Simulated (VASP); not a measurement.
# MgO (Fm-3m) in VASP: further runs, part 2 of 2

VASP 6.6.1. Earlier steps stand in the parts before.

### Step 5. Single point, LDA

INCAR reads:

```
SYSTEM = MgO
PREC = Accurate
ENCUT = 600
EDIFF = 1E-6
ISMEAR = -1
SIGMA = 0.02
LREAL = .False.
LASPH = .True.
NELM = 120
ALGO = Normal
ISIF = 2
LWAVE = .False.
LCHARG = .False.
NBANDS = 15
GGA_COMPAT = .False.
```

KPOINTS reads:

```
Automatic mesh
0
Gamma
  8 8 8
  0 0 0
```

POSCAR reads:

```
MgO
1.0
    0.0000000000      2.1061000000      2.1061000000
    2.1061000000      0.0000000000      2.1061000000
    2.1061000000      2.1061000000      0.0000000000
Mg O
1 1
Direct
    0.0000000000      0.0000000000      0.0000000000
    0.5000000000      0.5000000000      0.5000000000
```

Potentials or basis: VASP PAW LDA potentials, release 64 (Mg_sv, O).

Started as:

```
$ cat potpaw_LDA.64/Mg_sv/POTCAR potpaw_LDA.64/O/POTCAR > POTCAR
$ mpirun -np 1 vasp_std > vasp.out
```

OUTCAR:

```text
SYSTEM = MgO
   PREC = Accurate
   ENCUT = 600
   EDIFF = 1E-6
   ISMEAR = -1
   LREAL = .False.
   LASPH = .True.
   NELM = 120
   ISIF = 2

 ion  position               nearest neighbor table
   1  0.000  0.000  0.000-   2 2.11   2 2.11   2 2.11   2 2.11   2 2.11   2 2.11
   2  0.500  0.500  0.500-   1 2.11   1 2.11   1 2.11   1 2.11   1 2.11   1 2.11

  LATTYP: Found a face centered cubic cell.
 ALAT       =     4.2122000000

  Lattice vectors:

 A1 = (   0.0000000000,   2.1061000000,   2.1061000000)
 A2 = (   2.1061000000,   0.0000000000,   2.1061000000)
 A3 = (   2.1061000000,   2.1061000000,   0.0000000000)

Analysis of symmetry for initial positions (statically):
=====================================================================
 Subroutine PRICEL returns:
 Original cell was already a primitive cell.

 Routine SETGRP: Setting up the symmetry group for a
 face centered cubic supercell.

 Subroutine GETGRP returns: Found 48 space group operations
 (whereof 48 operations were pure point group operations)
 out of a pool of 48 trial point group operations.

The static configuration has the point symmetry O_h .

Analysis of symmetry for dynamics (positions and initial velocities):
=====================================================================
 Subroutine PRICEL returns:
 Original cell was already a primitive cell.

 Routine SETGRP: Setting up the symmetry group for a
 face centered cubic supercell.

 Subroutine GETGRP returns: Found 48 space group operations
 (whereof 48 operations were pure point group operations)
 out of a pool of 48 trial point group operations.

The dynamic configuration has the point symmetry O_h .

 Subroutine INISYM returns: Found 48 space group operations
 (whereof 48 operations are pure point group operations),
 and found     1 'primitive' translations

----------------------------------------------------------------------------------------

                                     Primitive cell

[... 113 lines left out ...]
  Thomas-Fermi vector in A             =   2.658685
   LORBIT       =      0    0 simple, 1 ext, 2 COOP (PROOUT), +10 PAW based schemes
   GGA     = CA    functional components
   LHFCALC =     F    Hartree Fock is set to
   AEXX    =    0.0000 exact exchange contribution
   IVDW    =     0    specifies the selected vdW correction
   LEPSILON=     F    determine dielectric tensor
   LRPA    =     F    only Hartree local field effects (RPA)
 non-spin polarized calculation
  energy-cutoff  :      600.00
  volume of cell :       18.68
 maximum number of plane-waves:       636
   NGX = 11   NGY = 11   NGZ = 11

 number of electron      16.0000010 magnetization

 Free energy of the ion-electron system (eV)
  ---------------------------------------------------
  ext. energy  EPLUGINS =         0.00000000
  ---------------------------------------------------
  free energy    TOTEN  =       -13.23779993 eV

  energy without entropy =      -13.23779993  energy(sigma->0) =      -13.23779993

 E-fermi :   3.1855     XC(G=0): -11.9332

 val. band max:        2.5868415881   @ k =   0.0000   0.0000   0.0000
 cond. band min:       7.2665931644   @ k =   0.0000   0.0000   0.0000
 fundamental gap:      4.6797515763
 Fermi energy:         3.1855491022

 k-point     1 :       0.0000    0.0000    0.0000
  band No.  band energies     occupation
      1     -68.7504      2.00000
      2     -36.2173      2.00000
      3     -36.2173      2.00000
      4     -36.2173      2.00000
      5     -14.3994      2.00000
      6       2.5868      2.00000
      7       2.5868      2.00000
      8       2.5868      2.00000
      9       7.2666      0.00000
     10      18.1094      0.00000
     11      18.1094      0.00000
     12      18.1094      0.00000
     13      22.1362      0.00000
     14      23.7708      0.00000
[... 401 lines left out ...]
      2     -36.2941      2.00000
      3     -36.2491      2.00000
      4     -36.2342      2.00000
      5     -12.8778      2.00000
      6      -1.4723      2.00000
      7       0.6227      2.00000
      8       1.5811      2.00000
      9      12.0874      0.00000
     10      14.5955      0.00000
     11      15.8239      0.00000
     12      19.1786      0.00000
     13      22.8362      0.00000
     14      24.3283      0.00000
     15      28.3956      0.00000

 [... further k-points ...]
[... 5 lines left out ...]
  --------------------------------------------------------------------------------------
  -------------------------------------------------------------------------------------
  Total       -0.6750918     -0.6750918     -0.6750918      0.0000000      0.0000000     -0.0000000
  in kB      -57.8903881    -57.8903881    -57.8903881      0.0000000      0.0000000     -0.0000000
  external PRESSURE =     -57.8903881 kB  Pullay stress =       0.0000000 kB

 VOLUME and BASIS-vectors are now :
 -----------------------------------------------------------------------------
  energy-cutoff  :      600.00
  volume of cell :       18.68
      direct lattice vectors                 reciprocal lattice vectors
     0.000000000  2.106100000  2.106100000    -0.237405631  0.237405631  0.237405631
     2.106100000  0.000000000  2.106100000     0.237405631 -0.237405631  0.237405631
     2.106100000  2.106100000  0.000000000     0.237405631  0.237405631 -0.237405631

 POSITION                                       TOTAL-FORCE (eV/Angst)
 -----------------------------------------------------------------------------------
      0.00000      0.00000      0.00000         0.000000      0.000000     -0.000000
      2.10610      2.10610      2.10610        -0.000000     -0.000000      0.000000
 -----------------------------------------------------------------------------------
    total drift:                                0.000000     -0.000000     -0.000000

  FREE ENERGIE OF THE ION-ELECTRON SYSTEM (eV)
  ---------------------------------------------------
  free  energy   TOTEN  =       -13.2377999280 eV

  energy  without entropy=      -13.2377999280  energy(sigma->0) =      -13.23779993
```

OSZICAR:

```text
N       E                     dE             d eps       ncg     rms          rms(c)
DAV:   1     0.131568402389E+03    0.13157E+03   -0.11231E+04   870   0.141E+03
DAV:   2    -0.107823697379E+02   -0.14235E+03   -0.13680E+03  1045   0.380E+02
DAV:   3    -0.148018294060E+02   -0.40195E+01   -0.40110E+01  1097   0.648E+01
DAV:   4    -0.148449285687E+02   -0.43099E-01   -0.43098E-01  1003   0.692E+00
DAV:   5    -0.148455155467E+02   -0.58698E-03   -0.58697E-03  1087   0.665E-01    0.842E+00
DAV:   6    -0.133001560026E+02    0.15454E+01   -0.24711E+00   926   0.148E+01    0.277E+00
DAV:   7    -0.132652038185E+02    0.34952E-01   -0.12444E-01  1031   0.297E+00    0.166E+00
DAV:   8    -0.132387984090E+02    0.26405E-01   -0.42799E-02  1066   0.196E+00    0.326E-01
DAV:   9    -0.132377624143E+02    0.10360E-02   -0.31157E-03   989   0.482E-01    0.769E-02
DAV:  10    -0.132378105050E+02   -0.48091E-04   -0.14758E-04  1087   0.145E-01    0.455E-02
DAV:  11    -0.132377999871E+02    0.10518E-04   -0.20615E-05   982   0.486E-02    0.418E-03
DAV:  12    -0.132377999280E+02    0.59104E-07   -0.21130E-07   582   0.700E-03
   1 F= -.13237800E+02 E0= -.13237800E+02  d E =-.744624E-15
```

It used 11 s of CPU time on 1 thread of AMD EPYC 7R13 Processor (Zen 3) (shared host).

What came out:

```
Free energy            : -13.2378 eV
Pressure               : -5.8 GPa
Band gap on the k mesh : 4.68 eV, direct
```

Caveat: the cutoff is under 1.25 times the usual one of these potentials, so pressure, stress and relaxed cells hold a basis-set (Pulay) error.

### Step 6. Summary

```tsv
potentials or basis	smearing	second run	gap on the mesh (eV)	pressure (GPa)
VASP PAW LDA potentials, release 64 (Mg, O)	fermi-dirac 0.02 eV	-	4.66	-8.0
VASP PAW LDA potentials, release 64 (Mg, O)	gaussian 0.01 eV	-	4.66	-8.0
VASP PAW LDA potentials, release 64 (Mg, O)	methfessel-paxton 0.15 eV	-	4.66	-8.0
VASP PAW LDA potentials, release 64 (Mg_sv, O)	fermi-dirac 0.02 eV	valence_matched	4.68	-5.8
```

Alike in all rows: task single point; level LDA; no spin polarisation; cell as given; k mesh 8 × 8 × 8; cutoff (eV) 600.

Caveats: the cutoff is under 1.25 times the usual one of these potentials, so pressure, stress and relaxed cells hold a basis-set (Pulay) error (some runs).

Total energies depend on the potentials used, so only differences within one code and one set of settings carry meaning.

A second look at the settings:

A setting needs another look in one of the VASP runs behind these results (MgO, LDA, 8×8×8 mesh, Mg_sv). ENCUT = 600 eV leaves little margin over the default cutoff (ENMAX) of the Mg_sv potential. An incomplete basis shows most in the stress, where it acts as a false pressure (Pulay stress), and so also in a relaxed cell. The usual choice for stresses is about 1.3 times the largest ENMAX.

The run was repeated with this line in the INCAR, and nothing else changed:

```
ENCUT = 650
```

|  | first run | second run |
| --- | --- | --- |
| pressure (GPa) | -5.79 | -6.17 |
| gap on the k mesh (eV) | 4.68 | 4.68 |

With the change the pressure falls by 0.38 GPa. As far as this setting goes, the second run's values are the better ones. The other settings and the input cell are as before, and weren't tested.

Both runs used VASP 6.6.1, the later one in a build with local bug fixes that don't change this comparison. The second took 6.4 s on one core of an Intel Xeon 6975P-C, on a shared host.
